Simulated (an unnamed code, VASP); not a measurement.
MgZnO4: VASP beside the unnamed code

File INCAR:

```
SYSTEM = MgZnO4
PREC = Accurate ; ENCUT = 600
EDIFF = 1E-6 ; ISMEAR = 0
SIGMA = 0.1 ; LREAL = .False.
LASPH = .True. ; NELM = 200
ALGO = Normal ; ISIF = 2
LWAVE = .False. ; LCHARG = .False.
ISPIN = 2 ; MAGMOM = 0 0 1 1 1 1
LORBIT = 11 ; GGA = PE
NBANDS = 36 ; GGA_COMPAT = .False.
```

KPOINTS

```
Automatic mesh
0
Gamma
  6 6 6
  0 0 0
```

The input POSCAR:

```
MgZnO4
1.0
    0.0000000000      3.2056981700      3.2056981700
    3.2056981700      0.0000000000      3.2056981700
    3.2056981700      3.2056981700      0.0000000000
Mg Zn O
1 1 4
Direct
    0.0000000000      0.0000000000      0.0000000000
    0.5000000000      0.5000000000      0.5000000000
    0.6189999900      0.1270000000      0.1270000000
    0.1270000000      0.1270000000      0.1270000000
    0.1270000000      0.6189999900      0.1270000000
    0.1270000000      0.1270000000      0.6189999900
```

Input for the unnamed code:

```yaml
crystal:
  lattice:
    - [0.0, 3.20569817, 3.20569817]
    - [3.20569817, 0.0, 3.20569817]
    - [3.20569817, 3.20569817, 0.0]
  atoms:
    - { symbol: Mg, position: [0.0, 0.0, 0.0] }
    - { symbol: Zn, position: [0.5, 0.5, 0.5] }
    - { symbol: O, position: [0.61899999, 0.127, 0.127], spin: 1.0 }
    - { symbol: O, position: [0.127, 0.127, 0.127], spin: 1.0 }
    - { symbol: O, position: [0.127, 0.61899999, 0.127], spin: 1.0 }
    - { symbol: O, position: [0.127, 0.127, 0.61899999], spin: 1.0 }
basis:
  ecutwfc: 420
kpoints:
  mp_grid: { grid: [6, 6, 6] }
hamiltonian:
  xc: pbe
scf:
  occupations: { method: gaussian, width: 0.1 }
  lower_state_search: "off"
output:
  forces: true
  stress: true
  eigenvalues: true
  populations: true
magnetization:
  spin_polarized: true
```

Change from the starting cell: species swapped into the AgClO4 type (F-43m, No. 216).

Alike in both runs: task single point; functional PBE; k mesh 6 × 6 × 6; occupations gaussian, width 0.1 eV; collinear spin.

|  | VASP | unnamed code |
| --- | --- | --- |
| version | VASP 6.6.1 | unnamed code |
| potentials or method | VASP PAW PBE potentials, release 64 (Mg_sv, Zn, O), cutoff 600 eV | scalar-relativistic, plane waves, PAW |
| valence electrons in the cell | 46 | 46 |

|  | VASP | unnamed code | unnamed code less VASP |
| --- | --- | --- | --- |
| gap on the k mesh at the Fermi level (eV) | none | none | - |
| rms of the force components (eV/Å) | 10.528 | 10.275 | -0.2526 |
| net moment per atom (μB) | 0.67 | 0.67 | 0.000 |
| size of the moment on the site where the two differ most (μB) | 0.91 | 0.73 | -0.180 |

Site moments also hang on the region over which each program counts them. Atom by atom the forces differ by 0.253 eV/Å (rms over components). A gap of «none» marks a metal or a gap that the smearing closes. With one functional, cell and mesh, what is left measures potentials, basis and numerics.

Noted on VASP's run: the cutoff is short for stress, so the pressure is rough.

A closer look at the VASP input:

A setting needs another look in the VASP run above. ENCUT = 600 eV leaves little margin over the default cutoff (ENMAX) of the Mg_sv potential. An incomplete basis shows most in the stress, where it acts as a false pressure (Pulay stress), and so also in a relaxed cell. The usual choice for stresses is about 1.3 times the largest ENMAX.

So the calculation was run again with this line in the INCAR, all else as before:

```
ENCUT = 650
```

|  | first run | second run |
| --- | --- | --- |
| pressure (GPa) | 100.93 | 100.60 |
| size of the cell's net moment (μB) | 4.02 | 4.02 |
| largest force on an atom (eV/Å) | 22.333 | 22.321 |

With the change the pressure falls by 0.33 GPa. As far as this setting goes, the second run's values are the better ones. The other settings and the input cell are as before, and weren't tested.

Both runs used VASP 6.6.1, the later one in a build with local bug fixes that don't change this comparison.

Launch commands:

- VASP: `mpirun -np 1 vasp_std > vasp.out`
- unnamed code: `dft run input.yaml --threads 1 --pin off --max-ram 2560MiB --backend cpu --events-out ev --progress --plain --runs-dir out`
